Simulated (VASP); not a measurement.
## Al8N: relaxation of the atoms with PBEsol

The system is Al8N, a slab with vacuum.

```
CELL_PARAMETERS angstrom
2.83628 0.00000 0.00000
-1.41814 2.45629 0.00000
0.00000 0.00000 35.31376
ATOMIC_POSITIONS crystal
Al 0.33333 0.66667 0.24070
Al 0.00000 0.00000 0.30669
Al 0.66667 0.33333 0.37269
Al 0.00000 0.00000 0.43868
Al 0.33333 0.66667 0.50416
Al 0.00000 0.00000 0.57044
Al 0.66667 0.33333 0.63679
Al 0.00000 0.00000 0.70413
N 0.00000 0.00000 0.75850
```

```yaml
Program: VASP 6.6.1
Task: relaxation of the atoms
Functional: PBEsol
Potentials_or_basis: VASP PAW PBE potentials, release 64 (Al, N)
Cutoff: 520 eV
k_mesh: 12 × 12 × 1
Occupations: gaussian, width 0.1 eV
Spin: no spin polarisation
Dipole_correction: yes
Atoms_held_fixed_from_0: "[0, 1, 2, 3]"
Further_INCAR_settings: ALGO = Fast; EDIFF = 1e-06; IBRION = 2; EDIFFG = -0.03; NSW = 90
```

```json
{
 "Energy gained by relaxing": "9.9 meV/atom",
 "Ionic steps": "26"
}
```

Step by step:
| step | energy change (eV) | largest force on free atoms (eV/Å) | pressure (GPa) |
| --- | --- | --- | --- |
| 1 | 0.0000 | 1.2191 | -1.60 |
| 2 | -0.0465 | 0.5921 | -1.00 |
| 3 | -0.0499 | 0.2516 | -1.15 |
| 4 | -0.0558 | 0.2088 | -1.13 |
| 5 | -0.0662 | 0.1476 | -1.05 |
| 6 | -0.0671 | 0.1854 | -1.01 |
| 7 | -0.0711 | 0.1194 | -0.99 |
| 8 | -0.0747 | 0.1213 | -0.93 |
| 9 | -0.0752 | 0.2865 | -0.80 |
| 10 | -0.0759 | 0.1399 | -0.86 |
| 11 | -0.0775 | 0.0848 | -0.87 |
| 12 | -0.0781 | 0.0784 | -0.88 |
| 13 | -0.0788 | 0.0580 | -0.86 |
| 14 | -0.0797 | 0.0995 | -0.81 |
| 15 | -0.0802 | 0.1004 | -0.81 |
| 16 | -0.0810 | 0.1201 | -0.83 |
| 17 | -0.0811 | 0.1586 | -0.83 |
| 18 | -0.0813 | 0.1585 | -0.83 |
| 19 | -0.0819 | 0.1575 | -0.81 |
| 20 | -0.0831 | 0.1553 | -0.79 |
| 21 | -0.0851 | 0.1527 | -0.73 |
| 22 | -0.0872 | 0.1764 | -0.61 |
| 23 | -0.0885 | 0.0758 | -0.52 |
| 24 | -0.0885 | 0.0802 | -0.53 |
| 25 | -0.0890 | 0.0520 | -0.53 |
| 26 | -0.0893 | 0.0284 | -0.55 |

Final structure:
```
Al N
1.0
     2.83628    0.00000    0.00000
    -1.41814    2.45629    0.00000
     0.00000    0.00000   35.31376
Al N
8 1
Direct
  0.33333 0.66667 0.24070
  0.00000 0.00000 0.30669
  0.66667 0.33333 0.37269
  0.00000 0.00000 0.43868
  0.33333 0.66667 0.50373
  0.00000 0.00000 0.56943
  0.66667 0.33333 0.63467
  0.00000 0.00000 0.69842
  0.00000 0.00000 0.75024
```

Levels at points of the mesh, in eV from the Fermi level:
```
           k point  band 10  band 11  band 12  band 13  band 14  band 15  band 16  band 17  band 18  band 19
(0.00, 0.00, 0.00)    -3.76    -2.37    -1.02     0.51     1.27     1.27     2.17     3.60     4.52     5.55
(0.50, 0.00, 0.00)    -3.10    -2.90    -2.54    -2.10    -1.58    -1.11    -0.41    -0.21     0.42     0.92
```

Run time: 70 min on 1 thread of Oxide Virtual Turin-like Processor (shared host), peak memory 0.41 GiB.

Caveat: the highest band isn't always empty, so the run may have too few bands; the PAW data sets were made with another functional, which shifts forces and pressure a little.

Refining the calculation:

There is a warning in the output of the VASP run above:

```
Your highest band is occupied at some k-points! Unless you are
performing a calculation for an insulator or semiconductor, without
unoccupied bands, you have included TOO FEW BANDS!! Please increase
the parameter NBANDS in file INCAR to ensure that the highest band
is unoccupied at all k-points. It is always recommended to include
a few unoccupied bands to accelerate the convergence of
molecular-dynamics runs (even for insulators or semiconductors),
since the presence of unoccupied bands improves wavefunction
prediction and helps to suppress 'band-crossings'.
```

With 19 bands the highest one wasn't always empty. A run without an empty band can't tell whether further states should be occupied, and if they should, its results are off.

The run was repeated with this line in the INCAR, and nothing else changed:

```
NBANDS = 27
```

The warning no longer appears.

|  | first run | second run |
| --- | --- | --- |
| pressure (GPa) | -0.55 | -0.49 |

Here the changes are small in absolute terms, which could only be known by checking.

Both runs used VASP 6.6.1, the later one in a build with local bug fixes. The second took 35 min on one core of an Intel Xeon 6975P-C, on a shared host.

The calculation was started with:

```sh
cat potpaw_PBE.64/Al/POTCAR potpaw_PBE.64/N/POTCAR > POTCAR
mpirun -np 1 vasp_std > vasp.out
```
